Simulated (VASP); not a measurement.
**GaAs: GW quasiparticle gap**

Wanted: how far GW moves the Kohn-Sham levels of GaAs. The cell is of the zinc-blende type, one of the forms listed for this formula. The start is a cell from a database of measured crystal structures.

Program: VASP 6.6.1. Level of theory: PBE; plane waves and PAW (Ga_d_GW, As_GW), in the first sound run; inputs show where later runs differ. Results are calculated unless marked as measured.

The experiments to compare with:

For GaAs, zincblende (semi-insulating GaAs(001) reference substrate with native oxide, 300 K), “Evidence of valence band perturbations in GaAsN/GaAs(001): A combined variable-angle spectroscopic ellipsometry and modulated photoreflectance investigation” (2008, arxiv:0805.2212) gives, by variable-angle spectroscopic ellipsometry, parametric critical-point fit: band gap (direct gap E0 at Gamma from ellipsometry) 1.412 ± 0.01 eV.

This is a report of a sequence of runs, with most program output left out.

## Step 1: The starting structure

The structure is cubic, space group F-43m (No. 216). Conventional cell: a = 5.654 Å, b = 5.654 Å, c = 5.654 Å, α = 90.00°, β = 90.00°, γ = 90.00°. Ga has 4 As at 2.45 Å nearest. Nearest to As lie 4 Ga at 2.45 Å. Farther neighbours are not listed.

As a file:

```cif
data_structure
_symmetry_space_group_name_H-M 'P 1'
_symmetry_Int_Tables_number 1
_cell_length_a 3.9978
_cell_length_b 3.9978
_cell_length_c 3.9978
_cell_angle_alpha 60.000
_cell_angle_beta 60.000
_cell_angle_gamma 60.000
_cell_volume 45.18
loop_
_atom_site_label
_atom_site_type_symbol
_atom_site_fract_x
_atom_site_fract_y
_atom_site_fract_z
_atom_site_occupancy
Ga1 Ga 0.00000 0.00000 0.00000 1
As2 As 0.25000 0.25000 0.25000 1
```

## Step 2: Empty bands, functional PBE

ALGO = Exact makes the empty bands from the converged ground state in one step. LOPTICS writes the k-derivatives of the orbitals (WAVEDER), which give the long-wavelength limit of the screening.

File INCAR:

```
SYSTEM = GaAs
PREC = Accurate
ENCUT = 430
ISMEAR = 0
SIGMA = 0.01
LREAL = .FALSE.
GGA = PE
NBANDS = 296
ALGO = Exact
NELM = 1
LWAVE = .TRUE.
LCHARG = .FALSE.
LOPTICS = .TRUE.
NEDOS = 1000
CSHIFT = 0.1
```

File POSCAR:

```
GaAs
1.0
    0.0000000000      2.8268500000      2.8268500000
    2.8268500000      0.0000000000      2.8268500000
    2.8268500000      2.8268500000      0.0000000000
Ga As
1 1
Direct
    0.0000000000      0.0000000000      0.0000000000
    0.2500000000      0.2500000000      0.2500000000
```

File KPOINTS:

```
Automatic mesh
0
Gamma
6 6 6
0 0 0
```

Potentials, in the order of the species: Ga_d_GW and As_GW (PBE family, release 64).

Command:

```sh
$ mpirun -np 8 vasp_std
```

It took 7.2 s on 8 MPI ranks of AMD EPYC 9R45, shared host; peak memory 1.2 GiB.

The gap is read on the k-mesh alone, so it is an upper bound where the band edges lie off the mesh.

This step gave:

* gap on the k-mesh: 0.5060 eV
* least direct gap on the k-mesh: 0.5060 eV

WAVECAR now holds 296 bands for 18 electrons. Its independent-particle dielectric tensor has xx, yy, zz = 53.7, 53.7, 53.7 on this mesh, which isn't tested for convergence in mesh or bands and lacks local fields. A value this large is set by the few k points at the smallest gap, and it enters the screening of any GW step.

## Step 3: evGW0

This step: evGW0 on PBE; plane waves and PAW (Ga_d_GW, As_GW) (VASP 6.6.1).

The lowest NBANDSGW levels in G are updated for four passes while W stays fixed, so the result depends less on the starting levels.

File INCAR:

```
SYSTEM = GaAs
PREC = Accurate
ENCUT = 430
ISMEAR = 0
SIGMA = 0.01
LREAL = .FALSE.
GGA = PE
NBANDS = 296
ALGO = EVGW0
NELMGW = 4
ENCUTGW = 200
NOMEGA = 48
PRECFOCK = Fast
NBANDSGW = 24
LWAVE = .FALSE.
LCHARG = .FALSE.
```

POSCAR is that of step 2.

KPOINTS is that of step 2.

Command:

```sh
$ mpirun -np 8 vasp_std
```

Elapsed: 24 min, on 8 MPI ranks; peak memory 3.4 GiB; 3.2 h of CPU time.

Numbers from this step:

- quasiparticle gap on the mesh: 1.475 eV
- smallest direct quasiparticle gap on the mesh: 1.475 eV
- gap of the starting orbitals on the mesh: 0.5060 eV

QP gap by iteration, by row:

| iteration | gap (eV) | direct gap (eV) |
| --- | --- | --- |
| 1 | 1.359 | 1.359 |
| 2 | 1.46 | 1.46 |
| 3 | 1.473 | 1.473 |
| 4 | 1.475 | 1.475 |

GW takes the gap from 0.506 to 1.475 eV. Spin-orbit coupling is left out. The value holds for 296 bands, ENCUTGW = 200 eV and this mesh, and isn't shown to be converged in them. VASP warns that the automatic setting of its frequency mesh failed and advises more k points, so the value is in doubt.

## Step 4: QPGW0

This step: QPGW0 on PBE; plane waves and PAW (Ga_d_GW, As_GW) (VASP 6.6.1).

Here the orbitals are updated too, by diagonalising a Hermitian self-energy in the bands up to NBANDSGW.

INCAR, as its differences from that of step 3:

```diff
@@ -8,3 +8,3 @@
 NBANDS = 296
-ALGO = EVGW0
+ALGO = QPGW0
 NELMGW = 4
@@ -13,3 +13,3 @@
 PRECFOCK = Fast
-NBANDSGW = 24
+NBANDSGW = 32
 LWAVE = .FALSE.
```

POSCAR is that of step 3.

KPOINTS is that of step 3.

Command:

```sh
$ mpirun -np 8 vasp_std
```

Elapsed: 63 min, on 8 MPI ranks; peak memory 6.7 GiB; 8.3 h of CPU time.

Numbers from this step:

```
quasiparticle gap on the mesh                 : 1.617 eV
smallest direct quasiparticle gap on the mesh : 1.617 eV
```

QP gap by iteration, by row:

| iteration | gap (eV) | direct gap (eV) |
| --- | --- | --- |
| 1 | 1.347 | 1.347 |
| 2 | 1.545 | 1.545 |
| 3 | 1.599 | 1.599 |
| 4 | 1.617 | 1.617 |

GW takes the gap from 0.506 to 1.617 eV. That is +142 meV against evGW0 on PBE. The last pass still moved it by +17 meV. Spin-orbit coupling is left out. The value holds for 296 bands, ENCUTGW = 200 eV and this mesh, and isn't shown to be converged in them. VASP warns that the automatic setting of its frequency mesh failed and advises more k points, so the value is in doubt.

## Step 5: Orbitals for another starting point

This step: PBE; plane waves and PAW (Ga_d_GW, As_GW) (VASP 6.6.1).

A hybrid converges faster from good orbitals, so a cheap PBE run writes WAVECAR first.

File INCAR:

```
SYSTEM = GaAs
PREC = Accurate
ENCUT = 430
EDIFF = 1E-05
NELM = 100
ISMEAR = 0
SIGMA = 0.01
LREAL = .FALSE.
ALGO = Normal
GGA = PE
NBANDS = 15
LORBIT = 11
LWAVE = .TRUE.
LCHARG = .FALSE.
KPAR = 8
```

POSCAR is that of step 4.

KPOINTS is that of step 4.

Command:

```sh
$ mpirun -np 8 vasp_std
```

Wall time 2.2 s (8 MPI ranks); peak memory 1.1 GiB.

This step gave:

```
free energy (TOTEN)            : -8.216 eV
Fermi energy                   : 3.908 eV
pressure                       : 3.337 GPa
gap on the k-mesh              : 0.5061 eV
least direct gap on the k-mesh : 0.5061 eV
```

The run ends at a pressure of 3.34 GPa.

## Step 6: Another starting point

This step: HSE06; plane waves and PAW (Ga_d_GW, As_GW) (VASP 6.6.1).

To see how much the result owes to its start, the ground state is made again with HSE06. EDIFF is tight for accurate orbitals, and a narrow smearing avoids fractional occupations.

File INCAR:

```
SYSTEM = GaAs
PREC = Accurate
ENCUT = 430
EDIFF = 1E-08
NELM = 100
ISMEAR = 0
SIGMA = 0.01
LREAL = .FALSE.
ALGO = Normal
LHFCALC = .TRUE.
AEXX = 0.25
GGA = PE
HFSCREEN = 0.2
LASPH = .TRUE.
NBANDS = 15
PRECFOCK = Fast
LORBIT = 11
LWAVE = .TRUE.
LCHARG = .FALSE.
KPAR = 8
```

POSCAR is that of step 5.

KPOINTS is that of step 5.

The run starts from files that an earlier step left in the folder.

Command:

```sh
$ mpirun -np 8 vasp_std
```

Elapsed: 2.3 min, on 8 MPI ranks; peak memory 1.9 GiB.

The PAW data sets were made with PBE, which is usual practice but a small mismatch for other functionals.

Numbers from this step:

- free energy (TOTEN): -9.828 eV
- Fermi energy: 3.563 eV
- gap on the k-mesh: 1.397 eV
- least direct gap on the k-mesh: 1.397 eV

## Step 7: Empty bands, functional HSE06

File INCAR:

```
SYSTEM = GaAs
PREC = Accurate
ENCUT = 430
ISMEAR = 0
SIGMA = 0.01
LREAL = .FALSE.
LHFCALC = .TRUE.
AEXX = 0.25
GGA = PE
HFSCREEN = 0.2
LASPH = .TRUE.
NBANDS = 296
PRECFOCK = Fast
ALGO = Exact
NELM = 1
LWAVE = .TRUE.
LCHARG = .FALSE.
LOPTICS = .TRUE.
NEDOS = 1000
CSHIFT = 0.1
```

POSCAR is that of step 6.

KPOINTS is that of step 6.

The run starts from files that an earlier step left in the folder.

Command:

```sh
$ mpirun -np 8 vasp_std
```

Elapsed: 19 min, on 8 MPI ranks; peak memory 2.3 GiB; 2.4 h of CPU time.

## Step 8: G0W0

This step: G0W0 on HSE06; plane waves and PAW (Ga_d_GW, As_GW) (VASP 6.6.1).

One pass of GW corrects the levels to first order, with G and W from the starting orbitals.

File INCAR:

```
SYSTEM = GaAs
PREC = Accurate
ENCUT = 430
ISMEAR = 0
SIGMA = 0.01
LREAL = .FALSE.
LHFCALC = .TRUE.
AEXX = 0.25
GGA = PE
HFSCREEN = 0.2
LASPH = .TRUE.
NBANDS = 296
PRECFOCK = Fast
ALGO = EVGW0
NELMGW = 1
ENCUTGW = 200
NOMEGA = 48
NBANDSGW = 24
LWAVE = .FALSE.
LCHARG = .FALSE.
```

POSCAR is that of step 7.

KPOINTS is that of step 7.

The WAVECAR or CHGCAR of an earlier step is read.

Command:

```sh
$ mpirun -np 8 vasp_std
```

The job ended after 6.6 min (8 MPI ranks; peak memory 4.1 GiB).

Numbers from this step:

```
quasiparticle gap on the mesh                 : 1.796 eV
smallest direct quasiparticle gap on the mesh : 1.796 eV
gap of the starting orbitals on the mesh      : 1.397 eV
```

GW takes the gap from 1.397 to 1.796 eV. That is +437 meV against the one-shot pass on PBE. Spin-orbit coupling is left out. The value holds for 296 bands, ENCUTGW = 200 eV and this mesh, and isn't shown to be converged in them.

## Step 9: Summary

This step: GW series: evGW0 on PBE, QPGW0 on PBE, G0W0 on HSE06; plane waves and PAW (VASP 6.6.1).

Derived from the runs above.

Cost is wall time times ranks on a shared host, with the step that makes the empty bands. GW runs:

| level | bands | ENCUTGW (eV) | NOMEGA | k mesh | starting gap (eV) | quasiparticle gap (eV) | direct gap (eV) | cost (core minutes) |
| --- | --- | --- | --- | --- | --- | --- | --- | --- |
| evGW0 on PBE | 296 | 200 | 48 | 6x6x6 | 0.506 | 1.475 | 1.475 | 191.9 |
| QPGW0 on PBE | 296 | 200 | 48 | 6x6x6 | 0.506 | 1.617 | 1.617 | 501.3 |
| G0W0 on HSE06 | 296 | 200 | 48 | 6x6x6 | 1.397 | 1.796 | 1.796 | 201.5 |

## Step 10: Results

```json
{"evGW0 on PBE, 296 bands, ENCUTGW 200 eV, NOMEGA 48, mesh 6×6×6": "0.506 → 1.475 eV", "QPGW0 on PBE, 296 bands, ENCUTGW 200 eV, NOMEGA 48, mesh 6×6×6": "0.506 → 1.617 eV", "G0W0 on HSE06, 296 bands, ENCUTGW 200 eV, NOMEGA 48, mesh 6×6×6": "1.397 → 1.796 eV"}
```

**Reading.** evGW0 gives a quasiparticle gap of 1.475 eV on the mesh, 0.97 eV over the PBE gap on the same mesh. Over the final values of the levels run here the gap spans 1.48 to 1.80 eV. In evGW0 the first pass, which is the one-shot result, gives 1.359 eV and pass 4 gives 1.475 eV; the last pass changed the gap by +2 meV, so the loop is converged. In QPGW0 the first pass gives 1.347 eV and pass 4 gives 1.617 eV; the last pass changed the gap by +17 meV, so more passes would move it further. One-shot gaps: 1.359 eV from PBE and 1.796 eV from HSE06. The starting gaps span 0.89 eV and the one-shot gaps 0.44 eV. Bands, response cutoff and mesh weren't tested for convergence, and band edges off the mesh aren't seen. The orbitals give an independent-particle dielectric component as large as 54 on this mesh, where the few k points at the small direct gap weigh too much; the screening isn't converged. In Ga_d_GW the d shell is in the valence without all the semicore s and p states of the same shell; those stay frozen in the core, and how far that moves the GW gap wasn't tested here. Spin-orbit coupling is left out; with Ga and As in the cell it can split or shift band edges, by an amount that depends on which atoms form them and isn't tested here. VASP warned that the automatic setting of its frequency mesh failed, and advised more k points, in evGW0 on PBE and QPGW0 on PBE (2 of 3 runs). Those values are in doubt. Not tabulated here, as repeats of values shown or as unfit to read for their mesh, reference level or band range: eps2 curves (empty bands); eps1 curves and static values (empty bands); gaps (empty bands).

Calculation against experiment:

| quantity | measured | PBE | evGW0 on PBE | QPGW0 on PBE | HSE06 | G0W0 on HSE06 |
| --- | --- | --- | --- | --- | --- | --- |
| band gap (direct gap) (eV) | 1.412 | 0.51 (-0.91 eV) | 1.48 (+0.06 eV) | 1.62 (+0.20 eV) | 1.40 (-0.01 eV) | 1.80 (+0.38 eV) |

Cost of the run behind each value, in core time: PBE 58 s, evGW0 on PBE 3.2 h, QPGW0 on PBE 8.3 h, HSE06 19 min, G0W0 on HSE06 52 min.

Measured values from arxiv:0805.2212 (2008).

**Verdict.** The band gap is off by +0.06 eV at evGW0 on PBE: good agreement. Of the levels listed, nearest comes HSE06 (-0.01 eV). Zero-point and thermal motion shift the measured gap. No cell relaxation is part of this session.

## Does the coarse frequency grid matter?

Before these numbers are used, one warning in the log of the run of step 3 needs an answer:

```text
 -----------------------------------------------------------------------------
|                                                                             |
|           W    W    AA    RRRRR   N    N  II  N    N   GGGG   !!!           |
|           W    W   A  A   R    R  NN   N  II  NN   N  G    G  !!!           |
|           W    W  A    A  R    R  N N  N  II  N N  N  G       !!!           |
|           W WW W  AAAAAA  RRRRR   N  N N  II  N  N N  G  GGG   !            |
|           WW  WW  A    A  R   R   N   NN  II  N   NN  G    G                |
|           W    W  A    A  R    R  N    N  II  N    N   GGGG   !!!           |
|                                                                             |
|     Automatic setting of frequency mesh for GW failed. Frequency mesh       |
|     properly not suitable for determining QP energies. Consider             |
|     increasing number of kpoints.                                           |
|                                                                             |
 -----------------------------------------------------------------------------
```

With NOMEGA = 48 and the range left to VASP, the grid reaches 226 eV, and near 10 eV its points lie 0.78 eV apart. Its first step, 0.25 eV, is too large beside a starting gap of 0.51 eV. The warning suggests more k points, but the grid itself can be refined on the same mesh. A coarse grid also brings a wide broadening, because the default CSHIFT goes as OMEGAMAX/NOMEGA, and that shifts the quasiparticle levels.

The cure is more frequencies, with the end of the grid's dense part (OMEGAMAX) set by hand. CSHIFT is fixed as well, or the broadening would change with every grid. After a fresh ground state and empty bands, the GW step runs with these changes:

```diff
-NOMEGA = 48
+NOMEGA = 384
+MAXMEM = 1400
+OMEGAMAX = 30
+CSHIFT = 0.2
```

MAXMEM only caps each rank's memory. Started by `mpirun -np 8 vasp_std`, it gives these band edges in OUTCAR:

```text
 k-point   1 :       0.0000    0.0000    0.0000
  band No. old QP-enery  QP-energies   sigma(KS)   T+V_ion+V_H  V^pw_x(r,r')   Z            occupation Imag(sigma)
    ...
      9       3.1773       3.1709     -12.5295      15.6983     -13.3788       0.7543       2.0000       0.0183
     10       4.6338       4.6300     -11.2209      15.8496      -7.5098       0.7612       0.0000      -0.0625
```

One finer run alone wouldn't show convergence, so it is part of a series:

| run | NOMEGA | OMEGAMAX (eV) | CSHIFT (eV) | spacing near 10 eV (eV) | grid warning | gap (eV) | wall time |
| --- | --- | --- | --- | --- | --- | --- | --- |
| first run | 48 | default | default | 0.78 | yes | 1.475 | 24 min |
| the same again | 48 | default | default | 0.78 | yes | 1.475 | 25 min |
| test | 192 | 30 | 0.4 | 0.20 | no | 1.490 | 25 min |
| test | 192 | 30 | 0.2 | 0.20 | no | 1.459 | 25 min |
| rerun | 384 | 30 | 0.2 | 0.15 | no | 1.459 | 28 min |
| test | 384 | 30 | 0.1 | 0.15 | no | 1.446 | 30 min |

Doubling the grid from 192 to 384 points moves the gap by under 1 meV, and the warning is gone. Halving the broadening from 0.4 to 0.2 eV moves it by 31 meV, and halving it again by 13 meV. That leaves about 0.03 eV of doubt from the frequency integration. The first run was on 8 MPI ranks of AMD EPYC 9R45 (Zen 5), shared host. The new runs used another build of VASP 6.6.1, on 8 MPI ranks of AMD EPYC (Zen 4) in a virtual machine, shared host.

Each of these GW runs was repeated in this way:

| run | first gap (eV) | rerun (eV) | change (eV) | NOMEGA | last doubling (eV) | wall time, on various hosts |
| --- | --- | --- | --- | --- | --- | --- |
| evGW0 on PBE (step 3) | 1.475 | 1.459 | -0.016 | 48 → 384 | 0.000 | 24 min (8 ranks) → 28 min (8 ranks) |
| QPGW0 on PBE (step 4) | 1.617 | 1.598 | -0.019 | 48 → 384 | -0.002 | 63 min (8 ranks) → 1.7 h (8 ranks) |
| G0W0 on HSE06 (step 8) | 1.796 | 1.776 | -0.020 | 48 → 384 | 0.000 | 6.6 min (8 ranks) → 13 min (8 ranks) |

The gaps move by -0.020 to -0.016 eV. The reruns' values replace the first ones, but for the doubts below. The reruns keep the bands, response cutoff and k mesh of the first, so they say nothing about convergence in those.

- QPGW0 on PBE (step 4). Iterated levels are sensitive to grid and broadening: over the finer runs of its series the gap ranges from 1.58 to 1.64 eV, so the rerun's is at least that uncertain.

[Lines on the potential files, build, host, timing and source positions are cut from VASP's logs without a mark.]

[Logs are printed without paths, hosts, clocks, repeated set-up lines and the standing remarks that a program may print on its own settings, such as how far it seeks lower states.]

[Hosts, paths, dates, database ids (printed as entryN), source tags and the programs' standing remarks are cut or masked in the printed files.]

[Pressures printed for these runs are not shown converged in the cutoff: they can be off by several GPa and have the wrong sign.]

[In band tables of VASP the shares of atoms and orbitals are scaled to a sum of 1 inside the atoms' spheres.]
